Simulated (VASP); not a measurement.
# A slab model of Pb(111)

Wanted: what it costs to take an electron out of Pb(111), held as cut.

Program: VASP 6.6.1. Level of theory: PBE; plane waves and PAW (Pb). Results are calculated unless marked as measured.

Most raw output is cut from this account.

## (1) Starting point

The cell holds 6 atoms: 6 Pb. Its edges and angles: a = 3.500 Å, b = 3.500 Å, c = 32.289 Å, α = 90.0°, β = 90.0°, γ = 60.0°. Vacuum lies along c.

## (2) Vacuum level and density of states

A static run writes the electrostatic potential without exchange and correlation (LVHAR), which is flat in the vacuum and gives the level to count from. The dipole correction cancels the field that unlike faces would set up across the vacuum.

INCAR reads:

```
SYSTEM = Pb
PREC = Normal
ENCUT = 300
EDIFF = 1E-06
NELM = 120
ISMEAR = -1
SIGMA = 0.1
LREAL = .FALSE.
ALGO = Fast
GGA = PE
NBANDS = 28
LORBIT = 11
LWAVE = .FALSE.
LCHARG = .TRUE.
IDIPOL = 3
LDIPOL = .TRUE.
DIPOL = 0.5 0.5 0.5
LVHAR = .TRUE.
LVACPOTAV = .TRUE.
LELF = .TRUE.
NEDOS = 1500
```

POSCAR reads:

```
Pb
1.0
    3.5001785669      0.0000000000      0.0000000000
    1.7500892834      3.0312435567      0.0000000000
    0.0000000000      0.0000000000     32.2894191624
Pb
6
Direct
    0.3333333333      0.3333333333      0.2787290770
    0.6666666667      0.6666666667      0.3672374462
    0.0000000000      0.0000000000      0.4557458154
    0.3333333333      0.3333333333      0.5442541846
    0.6666666667      0.6666666667      0.6327625538
    0.0000000000      0.0000000000      0.7212709230
```

KPOINTS reads:

```
Automatic mesh
0
Gamma
18 18 1
0 0 0
```

KPOINTS_OPT reads:

```
Line mode
14
Line-mode
Reciprocal
  0.00000000   0.00000000   0.00000000 GAMMA
  0.00000000  -0.50000000   0.00000000 M

  0.00000000  -0.50000000   0.00000000 M
  0.33333333  -0.33333333   0.00000000 K

  0.33333333  -0.33333333   0.00000000 K
  0.00000000   0.00000000   0.00000000 GAMMA
```

PAW data sets: Pb (PBE family, release 64).

Command:

```bash
$ mpirun -np 2 vasp_std
```

Elapsed: 52 s, on 2 MPI ranks of Intel Xeon 6975P-C (Granite Rapids), shared host; peak memory 0.44 GiB; 1.7 min of CPU time.

The data set Pb keeps the semicore shell frozen, which is cheaper and a little less accurate.

This step gave:

| Quantity | Value |
| --- | --- |
| electronic cycles | 23 |
| electrons | 24 |
| free energy (TOTEN) | -21.08 eV |
| energy at zero smearing | -21.02 eV |
| Fermi energy | 0.9016 eV |
| labelled metallic, from the levels on this mesh | yes |
| DOS at the Fermi level, one point of the energy grid | 3.599 states/eV/cell |
| dipole moment | 0, 0, 1.00e-6 e·Å |
| vacuum levels | 4.664, 4.664 eV |
| work functions of the upper and lower face | 3.762, 3.762 eV |

Electronic bands along the path, in eV, zero at the Fermi level; # counts the bands kept in this run:

```
          point     #9    #10    #11    #12    #13    #14    #15    #16
              Γ  -0.97   0.86   2.57   3.48   3.73   4.66   4.96   5.66
0.46 of the way  -0.51   0.32   0.65   1.09   1.60   1.92   2.63   2.89
              M  -3.03  -2.87  -2.42  -2.28   0.68   0.77   1.59   1.69
0.46 of the way  -2.69  -2.53  -2.17  -2.01   0.20   0.21   0.46   0.94
              K  -2.48  -2.02  -2.02  -1.82  -1.21  -1.07  -1.07  -0.40
0.46 of the way  -0.93  -0.57  -0.17  -0.09   0.34   0.70   1.00   1.86
              Γ  -0.97   0.86   2.57   3.48   3.73   4.66   4.96   5.66
```

The density of states has structure finer than the step of the table below, so its rows give means over 1 eV, whole bins alone (the curve runs from -12.0 to 7.93 eV). Peaks (eV: height): total -2.1: 5.05, 2.6: 5.62, 5.7: 6.07, 6.7: 4.52; Pb s -6.9: 3.59; Pb p -2.1: 3.12, -0.6: 2.12, 0.0: 2.15, 2.6: 3.26; Pb d 2.6: 0.403, 6.7: 0.794.

Means over bins of 0.070 eV. The density of states by energy, zero at the Fermi level; means over each step; values in states/eV/cell:

| energy (eV) | total | Pb s | Pb p | Pb d |
| --- | --- | --- | --- | --- |
| -11 | 0.888 | 0.687 | 0.0326 | 2.4e-4 |
| -10 | 1.59 | 1.21 | 0.0990 | 0.00403 |
| -9 | 2.39 | 1.83 | 0.162 | 0.0136 |
| -8 | 3.72 | 3.02 | 0.178 | 0.0326 |
| -7 | 3.32 | 2.89 | 0.0757 | 0.0233 |
| -6 | 0.0678 | 0.0612 | 4.8e-4 | 3.2e-4 |
| -5 | 7.5e-4 | 0 | 4.5e-4 | 0 |
| -4 | 0.498 | 0.00934 | 0.319 | 0.00422 |
| -3 | 2.50 | 0.0807 | 1.58 | 0.0445 |
| -2 | 4.38 | 0.265 | 2.68 | 0.102 |
| -1 | 3.10 | 0.241 | 1.83 | 0.103 |
| 0 | 3.15 | 0.181 | 1.86 | 0.165 |
| 1 | 3.95 | 0.173 | 2.27 | 0.267 |
| 2 | 4.58 | 0.127 | 2.72 | 0.327 |
| 3 | 4.74 | 0.118 | 2.78 | 0.359 |
| 4 | 4.68 | 0.0804 | 2.46 | 0.342 |
| 5 | 4.69 | 0.0676 | 2.11 | 0.307 |
| 6 | 4.95 | 0.0853 | 1.50 | 0.614 |
| 7 | 2.90 | 0.0605 | 0.684 | 0.523 |

The planar average of the electrostatic potential oscillates, so the rows of the table below give means over windows of 2.88 Å about each position, cut where the curve ends. Its maxima inside the range that stand out by 2 % of the span (Å: eV): 10.4: 1.34, 13.3: 1.29, 16.1: 1.32, 19.0: 1.29, 21.9: 1.34. Its minima: 9.0: -10.6, 11.9: -10.6, 14.8: -10.6, 17.5: -10.6, 20.4: -10.6, 23.3: -10.6.

Zero at the Fermi level. Planar average of the electrostatic potential against height; means over each step:

height (Å), planar average of the electrostatic potential (eV) and a bar from the least value:
```
     1.44        3.8 ##############################
     4.32        3.8 ##############################
     7.20        1.1 #####################
    10.08       -5.0 
    12.96       -5.0 
    15.84       -5.1 
    18.72       -5.1 
    21.60       -5.0 
    24.48       -1.9 ###########
    27.36        3.7 ##############################
    30.24        3.8 ##############################
```

Density of states in the PAW spheres, an atom over height of the layer and energy from the Fermi level.

Values in states/eV, 22 rows by 6 columns, each cell a mean:
```
0.387 0.301 0.342 0.342 0.301 0.387
0.436 0.333 0.403 0.403 0.333 0.436
0.420 0.324 0.369 0.369 0.324 0.420
0.418 0.328 0.357 0.357 0.328 0.418
0.365 0.368 0.288 0.288 0.368 0.365
0.448 0.419 0.342 0.342 0.419 0.448
0.531 0.558 0.497 0.497 0.558 0.531
0.460 0.568 0.572 0.572 0.568 0.460
0.296 0.403 0.440 0.440 0.403 0.296
0.159 0.262 0.268 0.268 0.262 0.159
0.086 0.160 0.183 0.183 0.160 0.086
0.028 0.067 0.101 0.101 0.067 0.028
0.004 0.011 0.018 0.018 0.011 0.004
0.000 0.000 0.001 0.001 0.000 0.000
0.000 0.000 0.000 0.000 0.000 0.000
0.000 0.000 0.000 0.000 0.000 0.000
0.000 0.000 0.000 0.000 0.000 0.000
0.014 0.022 0.023 0.023 0.022 0.014
0.236 0.311 0.304 0.304 0.311 0.236
0.647 0.625 0.518 0.518 0.625 0.647
0.657 0.508 0.544 0.544 0.508 0.657
0.600 0.545 0.560 0.560 0.545 0.600
```
Columns: height of the layer (Å) from 9 to 23.3; rows upwards: energy from the Fermi level (eV) from -7.9 to 0.5.

Force by atom:

| atom | x (eV/Å) | y (eV/Å) | z (eV/Å) | size |
| --- | --- | --- | --- | --- |
| Pb1 | 0.000 | 0.000 | 0.049 | 0.049 |
| Pb2 | 0.000 | 0.000 | -0.236 | 0.236 |
| Pb3 | 0.000 | 0.000 | 0.019 | 0.019 |
| Pb4 | 0.000 | 0.000 | -0.019 | 0.019 |
| Pb5 | 0.000 | 0.000 | 0.236 | 0.236 |
| Pb6 | 0.000 | 0.000 | -0.049 | 0.049 |

Electrostatic potential energy in the ca plane at fractional y = 0.000, with atoms of Pb within 0.2 Å of it. With pseudopotentials it is smooth inside the atoms' cores, unlike the true potential.

Ten even steps from '0' (-31 eV) to '9' (5 eV), each cell a mean:
```
99984100025999999999999999973000037999999999
99996310147999989999998899985211258999999999
78998754579998667899986679998644689999999999
57999988899986445799864458999988999999999999
47999999999986435799854457999999999999999999
68999877789987556899875568999877899999999999
89997422358998878999988889996422479999999999
99985100026999999999999999973100148999999999
99984000015999999999999999972000027999999999
```
Columns run along c (16.0 Å, from fractional 0.38 to 0.88 of the cell; values clipped at the 3rd and 97th percentile), rows up along a (3.5 Å). Atoms in or near the plane, at fractional coordinates: Pb at (0.46, 0.00), Pb at (0.72, 0.00).

Valence density in the ca plane at fractional y = 0.000, with atoms of Pb within 0.2 Å of it. It is the smooth field of the valence electrons, not physical close to the nuclei.

Ten even steps from '0' (0.00 e/Å³) to '9' (0.23 e/Å³), each cell a mean:
```
33369964798533333222233333469745896200000000
54457999996444554322345544458999984100000000
75445789864446776533467765445789752100000000
86433455543357898644589986433455431000000000
87433344433357998654689986433444321000000000
86434577654356887544578875434677632100000000
64446899985445665433356654457999963100000000
43358987897434443322234444468877995200000000
33369943698533333221223333479634896200000000
```
Columns run along c (16.0 Å, from fractional 0.38 to 0.88 of the cell), rows up along a (3.5 Å). Atoms in or near the plane, at fractional coordinates: Pb at (0.46, 0.00), Pb at (0.72, 0.00).

ELF in the ca plane at fractional y = 0.000, with atoms of Pb within 0.2 Å of it. It is the smooth field of the valence electrons, not physical close to the nuclei.

Ten even steps from '0' (0.00) to '9' (0.95), each cell a mean:
```
22258999997322222111122233468999998641000000
43247999985333443211234443357999997531000000
64224788753245776422467764335788765310000000
86322344432357887533578875323344432100000000
86322233322357888633588875322333322100000000
75323566642246777532477764324567654210000000
53236899874334554322345543346899986421000000
32258999986322332211123333358999998631000000
22369999997422221111112223469999999741000000
```
Columns run along c (16.0 Å, from fractional 0.38 to 0.88 of the cell), rows up along a (3.5 Å). Atoms in or near the plane, at fractional coordinates: Pb at (0.46, 0.00), Pb at (0.72, 0.00).

Only the dipole across the slab is computed (IDIPOL = 3); zeros along the plane are no results.

The density of states holds every band computed, so its fall toward the upper end of the range is no gap.

The map of layer states is cut here 0.5 eV above the Fermi level, so it leaves out the states above that.

The vacuum level lies 3.76 eV above the Fermi level at the upper face; both faces agree, as the slab has next to no dipole.

The program found no field-free point at its default tolerance, but its printed level agrees with the flat part of the planar average.

On this mesh the fine structure of the density of states is sampling noise, and high empty states may be cut by the number of bands.

## (3) The slab in a field, field -0.05

A field across the slab, with the atoms held, gives the electronic response: the dipole changes linearly with the field, and the energy has a linear term from the slab's own dipole and a quadratic one from its polarisability.

INCAR reads:

```
SYSTEM = Pb
PREC = Normal
ENCUT = 300
EDIFF = 1E-06
NELM = 120
ISMEAR = -1
SIGMA = 0.1
LREAL = .FALSE.
ALGO = Fast
GGA = PE
NBANDS = 18
LORBIT = 11
LWAVE = .FALSE.
LCHARG = .FALSE.
KPAR = 2
IDIPOL = 3
LDIPOL = .TRUE.
DIPOL = 0.5 0.5 0.5
EFIELD = -0.05
LVHAR = .TRUE.
```

POSCAR is that of step 2.

KPOINTS is that of step 2.

Command:

```bash
$ mpirun -np 2 vasp_std
```

Wall time 29 s (2 MPI ranks); peak memory 0.43 GiB; 56 s of CPU time.

Numbers from this step:

```yaml
electronic_cycles: 29
fermi_energy: 0.9014 eV
dipole_moment: 0, 0, -0.05245 e·Å
```

The planar average of the electrostatic potential oscillates, so the rows of the table below give means over windows of 2.88 Å about each position, cut where the curve ends. Its maxima inside the range that stand out by 2 % of the span (Å: eV): 10.4: 1.34, 13.3: 1.29, 16.1: 1.32, 19.0: 1.29, 21.9: 1.34. Its minima: 9.0: -10.5, 11.9: -10.6, 14.8: -10.6, 17.5: -10.6, 20.4: -10.6, 23.3: -10.6.

Zero at the Fermi level. Planar average of the electrostatic potential against height; means over each step:

```csv
height (Å),planar average of the electrostatic potential (eV)
1.44,3.50
4.32,3.62
7.20,1.05
10.08,-4.99
12.96,-5.04
15.84,-5.06
18.72,-5.05
21.60,-5.01
24.48,-1.84
27.36,3.86
30.24,4.02
```

Force by atom:

```csv
atom,x (eV/Å),y (eV/Å),z (eV/Å),size
Pb1,0.000,0.000,0.049,0.049
Pb2,0.000,0.000,-0.236,0.236
Pb3,0.000,0.000,0.019,0.019
Pb4,0.000,0.000,-0.019,0.019
Pb5,0.000,0.000,0.235,0.235
Pb6,0.000,0.000,-0.048,0.048
```

The program warns that the highest band is occupied in this run, so too few bands may distort its numbers.

VASP counts the dipole in electrons times Å, so a positive number points the physical dipole along −c. A positive EFIELD is likewise a physical field along −c.

Energy at zero smearing: -21.02295 eV.

## (4) The slab in a field, field 0.05

Edit INCAR of step 3 so:

```diff
@@ -18,3 +18,3 @@
 DIPOL = 0.5 0.5 0.5
-EFIELD = -0.05
+EFIELD = 0.05
 LVHAR = .TRUE.
```

POSCAR is that of step 3.

KPOINTS is that of step 3.

Command:

```bash
$ mpirun -np 2 vasp_std
```

It took 34 s on 2 MPI ranks; peak memory 0.42 GiB.

Numbers from this step:

* dipole moment: 0, 0, 0.05245 e·Å

The planar average of the electrostatic potential oscillates, so the rows of the table below give means over windows of 2.88 Å about each position, cut where the curve ends. Its maxima inside the range that stand out by 2 % of the span (Å: eV): 0.5: 4.10, 10.4: 1.34, 13.3: 1.29, 16.1: 1.32, 19.0: 1.29, 21.9: 1.34. Its minima: 9.0: -10.6, 11.9: -10.6, 14.8: -10.6, 17.5: -10.6, 20.4: -10.6, 23.3: -10.5.

Zero at the Fermi level. Table of planar average of the electrostatic potential by height; means over each step:

height (Å), planar average of the electrostatic potential (eV) and a bar from the least value:
```
     1.44        4.0 ##############################
     4.32        3.9 ##############################
     7.20        1.1 ####################
    10.08       -5.0 
    12.96       -5.0 
    15.84       -5.1 
    18.72       -5.1 
    21.60       -5.0 
    24.48       -1.9 ###########
    27.36        3.6 #############################
    30.24        3.5 ############################
```

Force by atom:

```
atom  x (eV/Å)  y (eV/Å)  z (eV/Å)   size
 Pb1     0.000     0.000     0.048  0.048
 Pb2     0.000     0.000    -0.235  0.235
 Pb3     0.000     0.000     0.019  0.019
 Pb4     0.000     0.000    -0.019  0.019
 Pb5     0.000     0.000     0.236  0.236
 Pb6     0.000     0.000    -0.049  0.049
```

The program warns that the highest band is occupied in this run, so too few bands may distort its numbers.

Energy at zero smearing: -21.02295 eV.

## (5) The slab in a field, field 0.1

Edit INCAR of step 4 so:

```diff
@@ -18,3 +18,3 @@
 DIPOL = 0.5 0.5 0.5
-EFIELD = 0.05
+EFIELD = 0.1
 LVHAR = .TRUE.
```

POSCAR is that of step 4.

KPOINTS is that of step 4.

Command:

```bash
$ mpirun -np 2 vasp_std
```

Run time: 41 s. Hardware: 2 MPI ranks; peak memory 0.42 GiB; 80 s of CPU time.

The planar average of the electrostatic potential oscillates, so the rows of the table below give means over windows of 2.88 Å about each position, cut where the curve ends. Its maxima inside the range that stand out by 2 % of the span (Å: eV): 0.5: 4.44, 10.4: 1.34, 13.3: 1.29, 16.1: 1.32, 19.0: 1.29, 21.9: 1.34, 26.3: 3.60. Its minima: 9.0: -10.6, 11.9: -10.6, 14.8: -10.6, 17.5: -10.6, 20.4: -10.6, 23.3: -10.5, 31.8: 3.09.

Zero at the Fermi level. The planar average of the electrostatic potential by height; means over each step:

height (Å), planar average of the electrostatic potential (eV) and a bar from the least value:
```
     1.44        4.3 ##############################
     4.32        4.0 #############################
     7.20        1.1 ####################
    10.08       -5.0 
    12.96       -5.0 
    15.84       -5.1 
    18.72       -5.1 
    21.60       -5.0 
    24.48       -1.9 ##########
    27.36        3.5 ############################
    30.24        3.2 ###########################
```

The program warns that the highest band is occupied in this run, so too few bands may distort its numbers.

Energy at zero smearing: -21.02688 eV.

## (6) Side by side

Times are for 2 MPI ranks of Intel Xeon 6975P-C (Granite Rapids), shared host. Results by setting:

| no. | field | electronic cycles | time | memory (GiB) |
| --- | --- | --- | --- | --- |
| 1 | -0.05 | 29 | 29 s | 0.43 |
| 2 | 0.05 | 29 | 34 s | 0.42 |
| 3 | 0.1 | 38 | 41 s | 0.42 |

The planar average of the electrostatic potential (-0.05) oscillates, so the rows of the table below give means over windows of 2.88 Å about each position, cut where the curve ends. Its maxima inside the range that stand out by 2 % of the span (Å: eV): 10.4: 1.34, 13.3: 1.29, 16.1: 1.32, 19.0: 1.29, 21.9: 1.34. Its minima: 9.0: -10.5, 11.9: -10.6, 14.8: -10.6, 17.5: -10.6, 20.4: -10.6, 23.3: -10.6.

The runs together. The planar average of the electrostatic potential by height; means over each step:

```
height (Å)  -0.05 (eV)  0.05 (eV)  0.1 (eV)
      1.44        3.50       4.03      4.30
      4.32        3.62       3.90      4.05
      7.20        1.05       1.10      1.12
     10.08       -4.99      -4.99     -4.99
     12.96       -5.04      -5.04     -5.04
     15.84       -5.06      -5.06     -5.06
     18.72       -5.05      -5.05     -5.05
     21.60       -5.01      -5.01     -5.01
     24.48       -1.84      -1.86     -1.87
     27.36        3.86       3.64      3.52
     30.24        4.02       3.51      3.25
```

## (7) Derived quantities

This step: slab, PBE; plane waves and PAW (VASP 6.6.1).

Derived from the runs above.

This step gave:

```yaml
polarisability_per_area_of_the_slab_or_monolayer: 1.424 Å
```

VASP counts both for electrons: a positive EFIELD is a field along -c, and a positive dipole, in electrons times A, points along -c. Field, by row:

```
EFIELD (eV/Å)  dipole along z (e Å)  energy change (eV)
        -0.05              -0.05245           -0.001311
            0               1.00e-6                   0
         0.05               0.05245           -0.001311
          0.1                 0.105           -0.005243
```

The polarisability is the slope of the dipole against the field, as a volume for each unit of area.

## (8) Summary of results

```yaml
work_function_of_the_slab: 3.76 eV
polarisability_per_area_of_the_slab_or_monolayer: 1.42 Å
```

The work function is 3.76 eV at both faces. Spin-orbit coupling is left out, which matters for the heavy elements here. No atom was relaxed. The cell in the plane was kept as given and was not relaxed here. In 3 of the runs the program warns that the highest band is occupied, so too few bands may distort their numbers, and shifts that rest on them are no clean test of a setting.

## A check: too few bands

The log of the run in a field in step 4 has this warning:

```text
 -----------------------------------------------------------------------------
|                                                                             |
|           W    W    AA    RRRRR   N    N  II  N    N   GGGG   !!!           |
|           W    W   A  A   R    R  NN   N  II  NN   N  G    G  !!!           |
|           W    W  A    A  R    R  N N  N  II  N N  N  G       !!!           |
|           W WW W  AAAAAA  RRRRR   N  N N  II  N  N N  G  GGG   !            |
|           WW  WW  A    A  R   R   N   NN  II  N   NN  G    G                |
|           W    W  A    A  R    R  N    N  II  N    N   GGGG   !!!           |
|                                                                             |
|     Your highest band is occupied at some k-points! Unless you are          |
|     performing a calculation for an insulator or semiconductor, without     |
|     unoccupied bands, you have included TOO FEW BANDS!! Please increase     |
|     the parameter NBANDS in file INCAR to ensure that the highest band      |
|     is unoccupied at all k-points. It is always recommended to include      |
|     a few unoccupied bands to accelerate the convergence of                 |
|     molecular-dynamics runs (even for insulators or semiconductors),        |
|     since the presence of unoccupied bands improves wavefunction            |
|     prediction and helps to suppress 'band-crossings'.                      |
|                                                                             |
 -----------------------------------------------------------------------------
```

With 18 bands, the top one holds electrons at some k points. With no empty band above it, the run can't tell whether further states should hold some too. If they should, the Fermi level and all that follows from it are off.

The rerun has more bands. Changes to INCAR:

```diff
-NBANDS = 18
+NBANDS = 40
```

Started by `mpirun -np 2 vasp_std`, it ends with:

```text
RMM:  25    -0.210798023100E+02   -0.33148E-05   -0.16896E-08  3044   0.341E-04    0.605E-04
RMM:  26    -0.210798069741E+02   -0.46640E-05   -0.44330E-08  3217   0.423E-04    0.278E-04
RMM:  27    -0.210798076981E+02   -0.72401E-06   -0.32977E-09  2955   0.337E-04
   1 F= -.21079808E+02 E0= -.21022946E+02  d E =-.113723E+00
```

The runs side by side:

| run | bands | energy (eV) | largest force (eV/Å) | wall time |
| --- | --- | --- | --- | --- |
| first run | 18 | -21.0229 | 0.236 | 34 s |
| the same again | 18 | -21.0229 | 0.236 | 44 s |
| test | 32 | -21.0229 | 0.236 | 70 s |
| rerun | 40 | -21.0229 | 0.236 | 90 s |

The last two rows agree within 0.0001 eV and 0.001 eV/Å, so these results are converged in this setting to about that. The warning on the bands is gone from the rerun's log. The first run was on 2 MPI ranks of Intel Xeon 6975P-C (Granite Rapids), shared host. The new runs used another build of VASP 6.6.1, on 2 MPI ranks of AMD EPYC (Zen 4) in a virtual machine, shared host.

Other runs of this study shared this setting, and were rerun too:

| run | quantity | first | rerun | wall time, on various hosts |
| --- | --- | --- | --- | --- |
| PBE run in a field, EFIELD -0.05 (step 3) | energy (eV) | -21.0229 | -21.0229 | 29 s (2 ranks) → 93 s (2 ranks) |
|  | Fermi energy (eV) | 0.901 | 0.901 |  |
| PBE run in a field, EFIELD 0.1 (step 5) | energy (eV) | -21.0269 | -21.0269 | 41 s (2 ranks) → 1.8 min (2 ranks) |

These results rest on several runs, and are worked out again with the rerun of each one that had the fault:

| result | first | from the reruns | change |
| --- | --- | --- | --- |
| energy change, EFIELD (eV/A) -0.05 (eV) | -0.001 | -0.001 | 0.000 |
| energy change, EFIELD (eV/A) 0.05 (eV) | -0.001 | -0.001 | 0.000 |
| energy change, EFIELD (eV/A) 0.1 (eV) | -0.005 | -0.005 | 0.000 |

The tabulated results hardly change.

[Lines on the potential files, build, host, timing and source positions are cut from VASP's logs without a mark.]

[Logs are printed without paths, hosts, clocks, repeated set-up lines and the standing remarks that a program may print on its own settings, such as how far it seeks lower states.]

[Hosts, paths, dates, database ids (printed as entryN), source tags and the programs' standing remarks are cut or masked in the printed files.]

[Runs that stopped without an error message from VASP are left out.]

[In band tables of VASP the shares of atoms and orbitals are scaled to a sum of 1 inside the atoms' spheres.]
